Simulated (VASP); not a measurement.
AlP5:

```xyz
6
Lattice="2.7286 0.0000 0.0000 -1.3643 2.3630 0.0000 0.0000 0.0000 13.6867" Properties=species:S:1:pos:R:3 pbc="T T T"
Al    0.0000    0.0000    0.0000
P     0.0000    1.5754   11.4356
P     0.0000    0.0000    9.0624
P     0.0000    1.5754    6.8433
P     0.0000    0.0000    4.6243
P     0.0000    1.5754    2.2511
```

The cell was generated, and may not be a known phase.

```yaml
Program: VASP 6.6.1
Task: relaxation of cell and atoms
Functional: PBE
Potentials_or_basis: VASP PAW PBE potentials, release 64 (Al, P)
Cutoff: 600 eV
k_mesh: 6 × 6 × 2
Occupations: gaussian, width 0.1 eV
Spin: no spin polarisation
```

At the start: pressure 0.5 GPa; volume 14.71 Å³/atom.

Problem. Where does the relaxation end?

Solution. Over 15 steps the energy falls by 7.0 meV/atom and the volume is 14.77 Å³/atom (+0.4 %); space group P-6m2 (No. 187, to 0.1 Å) before and after.

The path:
```csv
step,energy change (eV),largest force (eV/Å),pressure (GPa),volume (Å³)
1,0.0000,0.0207,0.51,88.25
2,-0.0229,0.1287,-0.54,88.84
3,-0.0274,0.1628,-1.07,89.23
4,-0.0277,0.1601,-0.97,89.15
5,-0.0313,0.1236,0.11,88.13
6,-0.0316,0.1327,-0.15,88.37
7,-0.0344,0.1142,0.22,88.09
8,-0.0352,0.0954,0.54,87.85
9,-0.0370,0.0837,0.34,88.09
10,-0.0391,0.0584,-0.15,88.72
11,-0.0409,0.0429,-0.20,88.83
12,-0.0415,0.0474,-0.25,88.94
13,-0.0415,0.0490,-0.25,88.95
14,-0.0421,0.0432,0.01,88.76
15,-0.0422,0.0394,0.19,88.64
```

Final structure:
```
CELL_PARAMETERS angstrom
2.76012 0.00000 0.00000
-1.38006 2.39033 0.00000
0.00000 0.00000 13.43477
ATOMIC_POSITIONS crystal
Al 0.00000 0.00000 0.00000
P 0.33333 0.66667 0.84107
P 0.00000 0.00000 0.66165
P 0.33333 0.66667 0.50000
P 0.00000 0.00000 0.33835
P 0.33333 0.66667 0.15893
```

Caveat: the k points lie up to 0.44 Å⁻¹ apart in the final cell; the highest band isn't always empty, so the run may have too few bands.

Cost: the PBE cell relaxation behind this (6 atoms in its input) took 6.9 min of wall time on one MPI rank of Intel Xeon 6975P-C (Granite Rapids). Command: `mpirun -np 1 vasp_std > vasp.out`. The host was shared, so the time is rough.

Follow-up:

There is a warning in the output of the VASP run above:

```
Your highest band is occupied at some k-points! Unless you are
performing a calculation for an insulator or semiconductor, without
unoccupied bands, you have included TOO FEW BANDS!! Please increase
the parameter NBANDS in file INCAR to ensure that the highest band
is unoccupied at all k-points. It is always recommended to include
a few unoccupied bands to accelerate the convergence of
molecular-dynamics runs (even for insulators or semiconductors),
since the presence of unoccupied bands improves wavefunction
prediction and helps to suppress 'band-crossings'.
```

With 18 bands the highest one wasn't always empty. A run without an empty band can't tell whether further states should be occupied, and if they should, its results are off.

The run was repeated with this line in the INCAR, all else as before:

```
NBANDS = 26
```

The warning no longer appears.

|  | first run | second run |
| --- | --- | --- |
| relaxed volume per atom (Å³) | 14.77 | 14.75 |
| relaxed length of the first cell vector (Å) | 2.760 | 2.756 |
| relaxed length of the third cell vector (Å) | 13.435 | 13.456 |

Here the values hardly move, which could only be known by checking.

Both runs used VASP 6.6.1, the later one in a build with local bug fixes. The second took 256 s on one core of an Intel Xeon 6975P-C, on a shared host.
